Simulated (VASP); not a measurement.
# SiTe3 (Im-3m) in VASP: a series of runs

Runs on SiTe3. Level: PBE. Tasks: single point, relaxation of cell and atoms.

All numbers are computed with VASP 6.6.1; they aren't measurements. Logs are shortened: lines on timing, memory, paths and dates and some standing lists are left out, and cuts for length are marked.

### 1 The cell of the first run

The structure is cubic, space group Im-3m (No. 229). Conventional cell: a = 6.186 Å, b = 6.186 Å, c = 6.186 Å, α = 90.00°, β = 90.00°, γ = 90.00°. Within 4.1 Å of Si (site symmetry m-3m) lie 6 Te at 3.09 Å. Within 4.1 Å of Te (site symmetry 4/mmm) lie 2 Si at 3.09 Å and 4 Te at 3.09 Å.

### 2 Single point, PBE

INCAR reads:

```
SYSTEM = SiTe3
PREC     = Accurate       ! precision mode
ENCUT    = 520            ! plane-wave cutoff, eV
EDIFF    = 1E-7           ! SCF threshold, eV
ISMEAR   = 0              ! smearing method
SIGMA    = 0.1            ! smearing width, eV
LREAL    = .FALSE.        ! projectors in reciprocal space
LASPH    = .TRUE.         ! aspherical terms in the spheres
NELM     = 100            ! most SCF steps
ALGO     = Normal         ! electronic algorithm
ISIF     = 2              ! what is computed and relaxed
LWAVE    = .FALSE.        ! write WAVECAR
LCHARG   = .FALSE.        ! write CHGCAR
GGA      = PE             ! functional
NBANDS   = 19             ! bands
```

KPOINTS reads:

```
regular mesh
0
G
  4 4 4
  0 0 0
```

POSCAR reads:

```
SiTe3
1.0
   -3.0932090101      3.0932090101      3.0932090101
    3.0932090101     -3.0932090101      3.0932090101
    3.0932090101      3.0932090101     -3.0932090101
Si Te
1 3
Direct
    0.0000000000      0.0000000000      0.0000000000
    0.0000000000      0.5000000000      0.5000000000
    0.5000000000      0.0000000000      0.5000000000
    0.5000000000      0.5000000000      0.0000000000
```

Potentials or basis: VASP PAW PBE potentials, release 64 (Si, Te).

The run is started by

```bash
$ cat potpaw_PBE.64/Si/POTCAR potpaw_PBE.64/Te/POTCAR > POTCAR
$ mpirun -np 1 vasp_std > vasp.out
```

OUTCAR:

```text
SYSTEM = SiTe3
   PREC = Accurate
   ENCUT = 520
   EDIFF = 1E-7
   ISMEAR = 0
   LREAL = .FALSE.
   LASPH = .TRUE.
   NELM = 100
   ISIF = 2
   GGA = PE

 ion  position               nearest neighbor table
   1  0.000  0.000  0.000-   2 3.09   3 3.09   4 3.09   2 3.09   3 3.09   4 3.09
   2  0.000  0.500  0.500-   1 3.09   3 3.09   4 3.09   1 3.09   4 3.09   3 3.09
   3  0.500  0.000  0.500-   1 3.09   2 3.09   4 3.09   4 3.09   1 3.09   2 3.09
   4  0.500  0.500  0.000-   1 3.09   2 3.09   3 3.09   3 3.09   2 3.09   1 3.09

  LATTYP: Found a body centered cubic cell.
 ALAT       =     6.1864180202

  Lattice vectors:

 A1 = (  -3.0932090101,   3.0932090101,   3.0932090101)
 A2 = (   3.0932090101,  -3.0932090101,   3.0932090101)
 A3 = (   3.0932090101,   3.0932090101,  -3.0932090101)

Analysis of symmetry for initial positions (statically):
=====================================================================
 Subroutine PRICEL returns:
 Original cell was already a primitive cell.

 Routine SETGRP: Setting up the symmetry group for a
 body centered cubic supercell.

 Subroutine GETGRP returns: Found 48 space group operations
 (whereof 48 operations were pure point group operations)
 out of a pool of 48 trial point group operations.

The static configuration has the point symmetry O_h .

Analysis of symmetry for dynamics (positions and initial velocities):
=====================================================================
 Subroutine PRICEL returns:
 Original cell was already a primitive cell.

 Routine SETGRP: Setting up the symmetry group for a
 body centered cubic supercell.

 Subroutine GETGRP returns: Found 48 space group operations
 (whereof 48 operations were pure point group operations)
 out of a pool of 48 trial point group operations.

The dynamic configuration has the point symmetry O_h .

 Subroutine INISYM returns: Found 48 space group operations
 (whereof 48 operations are pure point group operations),
 and found     1 'primitive' translations

----------------------------------------------------------------------------------------

                                     Primitive cell

  volume of cell :     118.3826

  direct lattice vectors                    reciprocal lattice vectors
    -3.093209010  3.093209010  3.093209010     0.000000000  0.161644428  0.161644428
     3.093209010 -3.093209010  3.093209010     0.161644428  0.000000000  0.161644428
     3.093209010  3.093209010 -3.093209010     0.161644428  0.161644428  0.000000000

  length of vectors
     5.357595164  5.357595164  5.357595164     0.228599742  0.228599742  0.228599742

  position of ions in fractional coordinates (direct lattice)
     0.000000000  0.000000000  0.000000000
     0.000000000  0.500000000  0.500000000
     0.500000000  0.000000000  0.500000000
     0.500000000  0.500000000  0.000000000

  ion indices of the primitive-cell ions
   primitive index   ion index
                 1           1
                 2           2
                 3           3
                 4           4

----------------------------------------------------------------------------------------

 KPOINTS: regular mesh

Automatic generation of k-mesh.
 Grid dimensions read from file:
 generate k-points for:    4    4    4

 Generating k-lattice:

  Cartesian coordinates                     Fractional coordinates (reciprocal lattice)
     0.000000000  0.040411107  0.040411107     0.250000000  0.000000000  0.000000000
     0.040411107  0.000000000  0.040411107     0.000000000  0.250000000  0.000000000
     0.040411107  0.040411107  0.000000000     0.000000000  0.000000000  0.250000000

  Length of vectors
     0.057149935  0.057149935  0.057149935

  Shift w.r.t. Gamma in fractional coordinates (k-lattice)
     0.000000000  0.000000000  0.000000000

 Subroutine IBZKPT returns following result:
 ===========================================

 Found      8 irreducible k-points:

 Following reciprocal coordinates:
            Coordinates               Weight
  0.000000  0.000000  0.000000      1.000000
  0.250000  0.000000  0.000000     12.000000
  0.500000  0.000000  0.000000      6.000000
  0.250000  0.250000  0.000000     24.000000
  0.250000  0.250000  0.250000      2.000000
 -0.250000  0.250000  0.250000      6.000000
  0.500000  0.500000  0.250000     12.000000
  0.500000  0.500000  0.500000      1.000000
   k-points           NKPTS =      8   k-points in BZ     NKDIM =      8   number of bands    NBANDS=     19
   number of dos      NEDOS =    301   number of ions     NIONS =      4
   total plane-waves  NPLWV =  64000
   dimension x,y,z NGX =    40 NGY =   40 NGZ =   40
   dimension x,y,z NGXF=    80 NGYF=   80 NGZF=   80
   ions per type =               1   3
   NGX,Y,Z   is equivalent  to a cutoff of  12.41, 12.41, 12.41 a.u.
   NGXF,Y,Z  is equivalent  to a cutoff of  24.82, 24.82, 24.82 a.u.
 SYSTEM =  SiTe3
   PREC   = accura    normal or accurate (medium, high low for compatibility)
   ISTART =      0    job   : 0-new  1-cont  2-samecut
   ICHARG =      2    charge: 1-file 2-atom 10-const
   ISPIN  =      1    spin polarized calculation?
   LNONCOLLINEAR =      F non collinear calculations
   LSORBIT =      F    spin-orbit coupling
   LASPH  =      T    aspherical Exc in radial PAW
   ENCUT  =  520.0 eV  38.22 Ry    6.18 a.u.   9.96  9.96  9.96*2*pi/ulx,y,z
   NELM   =    100;   NELMIN=  2; NELMDL= -5     # of ELM steps
   EDIFF  = 0.1E-06   stopping-criterion for ELM
   LREAL  =      F    real-space projection
   EDIFFG = 0.1E-05   stopping-criterion for IOM
   NSW    =      0    number of steps for IOM
   IBRION =     -1    ionic relax: 0-MD 1-quasi-New 2-CG
   NFREE  =      0    steps in history (QN), initial steepest desc. (CG)
   ISIF   =      2    stress and relaxation
   ISYM   =      2    0-nonsym 1-usesym 2-fastsym
   POTIM  = 0.5000    time-step for ionic-motion
   TEBEG  =    0.0;   TEEND  =   0.0 temperature during run
   PSTRESS=    0.0 pullay stress
   NELECT =      22.0000    total number of electrons
   NUPDOWN=      -1.0000    fix difference up-down
   EMIN   =  10.00;   EMAX   =-10.00  energy-range for DOS
   EFERMI =   0.00;   METHOD = LEGACY
   ISMEAR =     0;   SIGMA  =   0.10  broadening in eV -4-tet -1-fermi 0-gaus
   EFERMI_NEDOS =   21; number of points for ismear=-14 and -15
   IALGO  =     38    algorithm
   IMIX   =      4    mixing-type and parameters
     AMIX     =   0.40;   BMIX     =  1.00
     AMIX_MAG =   1.60;   BMIX_MAG =  1.00
  volume/ion in A,a.u.               =      29.60       199.72
  Fermi-wavevector in a.u.,A,eV,Ry     =   0.934229  1.765436 11.874933  0.872783
  Thomas-Fermi vector in A             =   2.061012
   LORBIT       =      0    0 simple, 1 ext, 2 COOP (PROOUT), +10 PAW based schemes
   GGA     = PE    functional components
   LHFCALC =     F    Hartree Fock is set to
   AEXX    =    0.0000 exact exchange contribution
   IVDW    =     0    specifies the selected vdW correction
   LEPSILON=     F    determine dielectric tensor
   LRPA    =     F    only Hartree local field effects (RPA)
 non-spin polarized calculation
 Gauss-broadening in eV      SIGMA  =   0.10
  energy-cutoff  :      520.00
  volume of cell :      118.38
 maximum number of plane-waves:      3252
   NGX = 19   NGY = 19   NGZ = 19

 number of electron      22.0000004 magnetization

 Free energy of the ion-electron system (eV)
  ---------------------------------------------------
  ext. energy  EPLUGINS =         0.00000000
  ---------------------------------------------------
  free energy    TOTEN  =       -13.86450059 eV

  energy without entropy =      -13.85211090  energy(sigma->0) =      -13.85830574

 E-fermi :   6.7602     XC(G=0):  -9.3711

 val. band max:        6.7011909288   @ k =   0.2500   0.0000   0.0000
 cond. band min:       6.8685886619   @ k =   0.2500   0.0000   0.0000
 fundamental gap:      0.1673977331
 Fermi energy:         6.7602157459

 k-point     1 :       0.0000    0.0000    0.0000
  band No.  band energies     occupation
      1      -7.1458      2.00000
      2      -3.5207      2.00000
      3      -3.5207      2.00000
      4       0.4011      2.00000
      5       1.7035      2.00000
      6       1.7035      2.00000
[... 11 lines left out ...]
     18      11.8427      0.00000
     19      11.8427      0.00000

 k-point     2 :       0.2500    0.0000    0.0000
  band No.  band energies     occupation
      1      -6.7820      2.00000
      2      -4.2620      2.00000
      3      -3.7419      2.00000
      4      -0.3528      2.00000
      5       1.5423      2.00000
      6       2.4893      2.00000
[... 11 lines left out ...]
     18      10.2768      0.00000
     19      11.3143      0.00000

 k-point     3 :       0.5000    0.0000    0.0000
  band No.  band energies     occupation
      1      -6.0335      2.00000
      2      -5.3255      2.00000
      3      -3.9316      2.00000
      4      -0.8518      2.00000
      5       1.3967      2.00000
      6       2.5767      2.00000
[... 11 lines left out ...]
     18      11.9543      0.00000
     19      12.7730      0.00000

 k-point     4 :       0.2500    0.2500    0.0000
  band No.  band energies     occupation
      1      -6.1283      2.00000
      2      -5.0490      2.00000
      3      -4.1652      2.00000
      4      -0.9136      2.00000
      5       2.1268      2.00000
      6       2.2586      2.00000
[... 11 lines left out ...]
     18      12.4658      0.00000
     19      12.5012      0.00000

 k-point     5 :       0.2500    0.2500    0.2500
  band No.  band energies     occupation
      1      -5.2279      2.00000
      2      -5.2279      2.00000
      3      -5.2279      2.00000
      4      -1.5358      2.00000
      5       4.4670      2.00000
      6       4.4670      2.00000
[... 11 lines left out ...]
     18      14.4424      0.00000
     19      14.4483      0.00000

 k-point     6 :      -0.2500    0.2500    0.2500
  band No.  band energies     occupation
      1      -6.4699      2.00000
      2      -4.8433      2.00000
      3      -3.5931      2.00000
      4      -0.0902      2.00000
      5       1.0781      2.00000
      6       1.0781      2.00000
[... 11 lines left out ...]
     18      11.4801      0.00000
     19      11.4801      0.00000

 k-point     7 :       0.5000    0.5000    0.2500
  band No.  band energies     occupation
      1      -5.8578      2.00000
      2      -5.4934      2.00000
      3      -3.7538      2.00000
      4      -0.0232      2.00000
      5       0.7796      2.00000
      6       1.5091      2.00000
[... 11 lines left out ...]
     18      11.4604      0.00000
     19      12.5733      0.00000

 k-point     8 :       0.5000    0.5000    0.5000
  band No.  band energies     occupation
      1      -5.6566      2.00000
      2      -5.6566      2.00000
      3      -3.4489      2.00000
      4       0.4292      2.00000
      5       0.4292      2.00000
      6       0.4292      2.00000
[... 11 lines left out ...]
     18      11.0215      0.00000
     19      11.0215      0.00000

------------------------ aborting loop because EDIFF is reached ----------------------------------------

  FORCE on cell =-STRESS in cart. coord.  units (eV):
  Direction    XX          YY          ZZ          XY          YZ          ZX
  --------------------------------------------------------------------------------------
  -------------------------------------------------------------------------------------
  Total       -0.1670537     -0.1670537     -0.1670537      0.0000000     -0.0000000      0.0000000
  in kB       -2.2608872     -2.2608872     -2.2608872      0.0000000     -0.0000000      0.0000000
  external PRESSURE =      -2.2608872 kB  Pullay stress =       0.0000000 kB

 VOLUME and BASIS-vectors are now :
 -----------------------------------------------------------------------------
  energy-cutoff  :      520.00
  volume of cell :      118.38
      direct lattice vectors                 reciprocal lattice vectors
    -3.093209010  3.093209010  3.093209010     0.000000000  0.161644428  0.161644428
     3.093209010 -3.093209010  3.093209010     0.161644428  0.000000000  0.161644428
     3.093209010  3.093209010 -3.093209010     0.161644428  0.161644428  0.000000000

 POSITION                                       TOTAL-FORCE (eV/Angst)
 -----------------------------------------------------------------------------------
      0.00000      0.00000      0.00000         0.000000      0.000000      0.000000
      3.09321      0.00000      0.00000         0.000000     -0.000000     -0.000000
      0.00000      3.09321      0.00000        -0.000000      0.000000     -0.000000
      0.00000      0.00000      3.09321        -0.000000     -0.000000      0.000000
 -----------------------------------------------------------------------------------
    total drift:                               -0.000000     -0.000000      0.000000

  FREE ENERGIE OF THE ION-ELECTRON SYSTEM (eV)
  ---------------------------------------------------
  free  energy   TOTEN  =       -13.8645005858 eV

  energy  without entropy=      -13.8521108973  energy(sigma->0) =      -13.85830574
```

Run time: 10 s. Hardware: 1 thread of AMD EPYC 9R45 (Zen 5), shared host; peak memory 0.2 GiB.

What came out:

```
Free energy            : -13.8645 eV
Pressure               : -0.2 GPa
Band gap on the k mesh : zero (band 11 reaches 9.63 eV, above the bottom of band 12 at 4.91 eV)
```

Caveat: spin-orbit coupling is left out, which moves the levels of the heavy elements.

### 3 Single point, PBE

This run uses another cell than the first one, of 33.31 Å³/atom, 1.126 times its volume.

INCAR reads:

```
  PREC = Accurate
  ENCUT = 520
  EDIFF = 1E-6
  ISMEAR = 0
  SIGMA = 0.1
  LREAL = F
  LASPH = T
  NELM = 100
  ALGO = Normal
  ISIF = 2
  LWAVE = F
  LCHARG = F
  GGA = PE
  NBANDS = 19
```

KPOINTS reads:

```
regular mesh
0
Gamma
  4 4 4
```

POSCAR reads:

```
SiTe3
1.0
   -3.2176667500      3.2176667500      3.2176667500
    3.2176667500     -3.2176667500      3.2176667500
    3.2176667500      3.2176667500     -3.2176667500
Si Te
1 3
Direct
    0.0000000000      0.0000000000      0.0000000000
    0.0000000000      0.5000000000      0.5000000000
    0.5000000000      0.0000000000      0.5000000000
    0.5000000000      0.5000000000      0.0000000000
```

Potentials or basis: VASP PAW PBE potentials, release 64 (Si, Te).

The run is started by

```bash
$ cat potpaw_PBE.64/Si/POTCAR potpaw_PBE.64/Te/POTCAR > POTCAR
$ mpirun -np 1 vasp_std > vasp.out
```

It took 11 s on 1 thread of AMD EPYC 9R45 (Zen 5), shared host; peak memory 0.22 GiB.

It converged, with:

| Property | Result |
| --- | --- |
| Free energy | -13.6179 eV |
| Pressure | -4.6 GPa |
| Band gap on the k mesh | zero (band 11 reaches 7.74 eV, above the bottom of band 12 at 3.63 eV) |

Levels at points of the mesh, in eV from the Fermi level:
| k point | band 7 | band 8 | band 9 | band 10 | band 11 | band 12 | band 13 | band 14 | band 15 | band 16 |
| --- | --- | --- | --- | --- | --- | --- | --- | --- | --- | --- |
| (0.00, 0.00, 0.00) | -4.43 | -3.34 | -3.34 | -3.34 | 1.52 | 1.52 | 1.52 | 2.32 | 2.32 | 2.32 |
| (0.50, 0.00, 0.00) | -2.49 | -2.15 | -2.06 | -2.01 | -1.07 | -0.40 | 0.24 | 0.43 | 2.18 | 3.25 |
| (0.50, 0.50, 0.50) | -5.52 | -2.40 | -2.40 | -2.40 | 2.35 | 2.35 | 2.35 | 3.45 | 3.45 | 3.45 |

Caveat: spin-orbit coupling is left out, which moves the levels of the heavy elements.

### 4 Relaxation of cell and atoms, PBE

This run uses another cell than the first one, of 33.31 Å³/atom, 1.126 times its volume.

INCAR reads:

```
PREC = Accurate ; ENCUT = 600
EDIFF = 1E-7 ; ISMEAR = 0
SIGMA = 0.1 ; LREAL = F
LASPH = T ; NELM = 60
ALGO = Normal ; ISIF = 3
LWAVE = F ; LCHARG = F
GGA = PE ; IBRION = 2
NSW = 90 ; EDIFFG = -0.04
```

KPOINTS is that of step 3.

POSCAR is that of step 3.

The run is started by

```bash
$ cat potpaw_PBE.64/Si/POTCAR potpaw_PBE.64/Te/POTCAR > POTCAR
$ mpirun -np 1 vasp_std > vasp.out
```

It took 43 s on 1 thread of AMD EPYC 9R45 (Zen 5), shared host; peak memory 0.3 GiB.

Results (log left out):

```
Free energy                            : -13.8539 eV
Relaxed volume                         : 29.47 Å³/atom
Relaxed cell                           : a = 5.350 Å, b = 5.350 Å, c = 5.350 Å, α = 109.47°, β = 109.47°, γ = 109.47°
Space group after relaxing (to 0.05 Å) : Im-3m (No. 229)
Energy gained by relaxing              : 60.8 meV/atom
Ionic steps                            : 3
Pressure after relaxing                : 0.0 GPa
```

Step by step:
```
step  energy change (eV)  largest force (eV/Å)  pressure (GPa)  volume (Å³)
   1              0.0000                0.0000           -4.56       133.25
   2             -0.2371                0.0000            0.93       115.79
   3             -0.2433                0.0000            0.03       117.90
```

Final structure:
```
CELL_PARAMETERS angstrom
-3.08898 3.08898 3.08898
3.08898 -3.08898 3.08898
3.08898 3.08898 -3.08898
ATOMIC_POSITIONS crystal
Si 0.00000 0.00000 0.00000
Te 0.00000 0.50000 0.50000
Te 0.50000 0.00000 0.50000
Te 0.50000 0.50000 0.00000
```

Levels at points of the mesh, in eV from the Fermi level:
```tsv
k point	band 7	band 8	band 9	band 10	band 11	band 12	band 13	band 14	band 15
(0.00, 0.00, 0.00)	-5.09	-3.86	-3.86	-3.86	1.77	1.77	1.78	1.78	1.78
(0.50, 0.00, 0.00)	-2.90	-2.33	-2.30	-2.29	-1.18	-0.14	0.20	0.55	2.64
(0.50, 0.50, 0.50)	-5.72	-2.71	-2.71	-2.71	2.88	2.88	2.88	4.02	4.02
```

Caveat: the bands computed are all filled at some k points, so no gap is given; spin-orbit coupling is left out, which moves the levels of the heavy elements.

### 5 Single point, PBE

This run uses another cell than the first one, of 29.44 Å³/atom, 0.995 times its volume.

INCAR reads:

```
ALGO = Normal ; EDIFF = 1E-6
ENCUT = 520 ; GGA = PE
ISIF = 2 ; ISMEAR = 0
LASPH = T ; LCHARG = T
LELF = T ; LREAL = F
LVHAR = T ; LWAVE = F
NBANDS = 19 ; NELM = 60
PREC = Accurate ; SIGMA = 0.1
```

KPOINTS reads:

```
k-points
0
Gamma
  10 10 10
```

POSCAR reads:

```
SiTe3
1.0
   -3.0877962841      3.0877962841      3.0877962841
    3.0877962841     -3.0877962841      3.0877962841
    3.0877962841      3.0877962841     -3.0877962841
Si Te
1 3
Direct
    0.0000000000      0.0000000000      0.0000000000
    0.0000000000      0.5000000000      0.5000000000
    0.5000000000      0.0000000000      0.5000000000
    0.5000000000      0.5000000000      0.0000000000
```

The run is started by

```bash
$ cat potpaw_PBE.64/Si/POTCAR potpaw_PBE.64/Te/POTCAR > POTCAR
$ mpirun -np 1 vasp_std > vasp.out
```

It took 41 s on 1 thread of AMD EPYC 9R45 (Zen 5), shared host; peak memory 0.25 GiB.

It converged, with:

- Free energy: -13.9878 eV
- Pressure: 0.0 GPa
- Band gap on the k mesh: zero (band 11 reaches 9.77 eV, above the bottom of band 12 at 5.67 eV)

Levels at points of the mesh, in eV from the Fermi level:
```csv
k point,band 7,band 8,band 9,band 10,band 11,band 12,band 13,band 14,band 15,band 16
"(0.00, 0.00, 0.00)",-4.66,-3.49,-3.49,-3.49,2.16,2.16,2.16,2.18,2.18,2.18
"(0.50, 0.00, 0.00)",-2.49,-1.92,-1.89,-1.87,-0.78,0.26,0.55,0.92,3.08,4.12
"(0.50, 0.50, 0.50)",-5.36,-2.32,-2.32,-2.32,3.32,3.32,3.32,4.39,4.39,4.39
```

Caveat: spin-orbit coupling is left out, which moves the levels of the heavy elements.

### 6 The runs side by side

```csv
task,cell,k mesh,cutoff (eV),gap on the mesh (eV),pressure (GPa)
single point,"a = 5.358 Å, angles 109.5°, 4 atoms",4 × 4 × 4,520,none,-0.2
single point,"a = 5.573 Å, angles 109.5°, 4 atoms",4 × 4 × 4,520,none,-4.6
relaxation of cell and atoms,"relaxed from a = 5.573 Å, angles 109.5°, 4 atoms",4 × 4 × 4,600,-,0.0
single point,"a = 5.348 Å, angles 109.5°, 4 atoms",10 × 10 × 10,520,none,0.0
```

Alike in all rows: level PBE; potentials or basis VASP PAW PBE potentials, release 64 (Si, Te); no spin polarisation; smearing gaussian 0.1 eV.

Caveats: spin-orbit coupling is left out, which moves the levels of the heavy elements; the bands computed are all filled at some k points, so no gap is given (some runs).

Absolute energies hang on the potentials; compare differences alone.

The «fundamental gap» in VASP's log is the distance between the sampled levels on either side of the Fermi energy, which even a metal has on a finite mesh.

Checking the settings:

There is a warning in the output of one of the VASP runs behind these results (SiTe3, PBE, 4×4×4 mesh):

```
Your highest band is occupied at some k-points! Unless you are
performing a calculation for an insulator or semiconductor, without
unoccupied bands, you have included TOO FEW BANDS!! Please increase
the parameter NBANDS in file INCAR to ensure that the highest band
is unoccupied at all k-points. It is always recommended to include
a few unoccupied bands to accelerate the convergence of
molecular-dynamics runs (even for insulators or semiconductors),
since the presence of unoccupied bands improves wavefunction
prediction and helps to suppress 'band-crossings'.
```

With 15 bands the highest one wasn't always empty. A run without an empty band can't tell whether further states should be occupied, and if they should, its results are off.

The run was repeated with this line in the INCAR, all else as before:

```
NBANDS = 21
```

The warning no longer appears.

|  | first run | second run |
| --- | --- | --- |
| energy per atom, σ → 0 (eV) | -3.4621 | -3.4648 |
| relaxed volume per atom (Å³) | 29.47 | 29.42 |
| relaxed length of the first cell vector (Å) | 5.350 | 5.347 |

With the change the energy per atom falls by 0.0027 eV. As far as this setting goes, the second run's values are the better ones. But the second run ends far from its input cell, whose plane waves it kept, so it should be relaxed again from there. The other settings and the input cell are as before, and weren't tested.

Both runs used VASP 6.6.1, the later one in a build with local bug fixes that don't change this comparison. The second took 60 s on one core of an Intel Xeon 6975P-C, on a shared host.
